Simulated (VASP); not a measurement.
Runs of VASP 6.6.1 on MgCdO. The structure is that of space group P4/mmm (No. 123), or close to it. The cells are those of the table. 

```tsv
task	potentials or basis	spin	cell	k mesh	cutoff (eV)	second run	gap on the mesh (eV)	pressure (GPa)	moment (μB)	relaxed volume (Å³/atom)
single point	VASP PAW PBE potentials, release 64 (Mg_sv, Cd_sv_GW, O)	collinear, ferromagnetic start	a = 3.172, b = 3.172, c = 6.704 Å, 3 atoms	6 × 6 × 4	600	valence_matched	none	-0.3	0.00	-
single point	VASP PAW PBE potentials, release 64 (Mg, Cd, O)	off	a = 3.172, b = 3.172, c = 6.704 Å, 3 atoms	6 × 6 × 4	520	-	none	0.6	-	-
relaxation of cell and atoms	VASP PAW PBE potentials, release 64 (Mg_sv, Cd_sv_GW, O)	off	relaxed from a = 3.228, b = 3.228, c = 4.438 Å, 3 atoms	6 × 6 × 4	600	valence_matched	none	-0.1	-	18.76
single point	VASP PAW PBE potentials, release 64 (Mg, Cd, O)	collinear, ferromagnetic start	a = 3.172, b = 3.172, c = 6.704 Å, 3 atoms	6 × 6 × 4	520	-	none	0.6	0.00	-
single point	VASP PAW PBE potentials, release 64 (Mg, Cd, O)	collinear, ferromagnetic start	a = 3.228, b = 3.228, c = 4.438 Å, 3 atoms	6 × 6 × 4	520	-	none	28.7	0.00	-
single point	VASP PAW PBE potentials, release 64 (Mg, Cd, O)	off	a = 3.166, b = 3.166, c = 6.889 Å, 3 atoms	14 × 14 × 8	520	-	none	0.6	-	-
relaxation of cell and atoms	VASP PAW PBE potentials, release 64 (Mg, Cd, O)	off	relaxed from a = 3.228, b = 3.228, c = 4.438 Å, 3 atoms	6 × 6 × 4	600	-	none	0.1	-	20.65
single point	VASP PAW PBE potentials, release 64 (Mg, Cd, O)	off	a = 3.228, b = 3.228, c = 4.438 Å, 3 atoms	6 × 6 × 4	520	-	none	(a)	-	-
single point	VASP PAW PBE potentials, release 64 (Mg_sv, Cd_sv_GW, O)	off	a = 3.172, b = 3.172, c = 6.704 Å, 3 atoms	6 × 6 × 4	600	valence_matched	none	-0.3	-	-
```

Alike in all rows: level PBE; smearing gaussian 0.1 eV.

Q: Fill in the values left out.

A: (a) 28.8.

Caveats: the cutoff is under 1.25 times the usual one of these potentials, so pressure, stress and relaxed cells hold a basis-set (Pulay) error (some runs); the volume moved by over 15 % at a fixed basis, so the end points are rough (some runs).

A k mesh can miss the band edges, and the runs leave out spin-orbit coupling on Cd.

A gap of «none» marks levels without a gap at the run's occupations.

The runs don't all hold the same shells in valence.

A closer look at the VASP input:

There is a fault in the input of one of the VASP runs behind these results (MgCdO, PBE, 6×6×4 mesh, Mg_sv Cd_sv_GW). ENCUT = 600 eV leaves little margin over the default cutoff (ENMAX) of the Mg_sv potential. An incomplete basis shows most in the stress, where it acts as a false pressure (Pulay stress), and so also in a relaxed cell. The usual choice for stresses is about 1.3 times the largest ENMAX.

The run was repeated with this line in the INCAR, and nothing else changed:

```
ENCUT = 650
```

|  | first run | second run |
| --- | --- | --- |
| relaxed volume per atom (Å³) | 18.76 | 19.30 |
| relaxed length of the third cell vector (Å) | 5.551 | 5.712 |

With the change the relaxed volume per atom grows by 0.54 Å³ (2.9 %). As far as this setting goes, the second run's values are the better ones. But the second run ends far from its input cell, whose plane waves it kept, so it should be relaxed again from there. The other settings and the input cell are as before, and weren't tested.

Both runs used VASP 6.6.1, the later one in a build with local bug fixes that don't change this comparison. The second took 135 s on one core of an Intel Xeon 6975P-C, on a shared host.

The runs were started with `mpirun -np 1 vasp_std > vasp.out`.
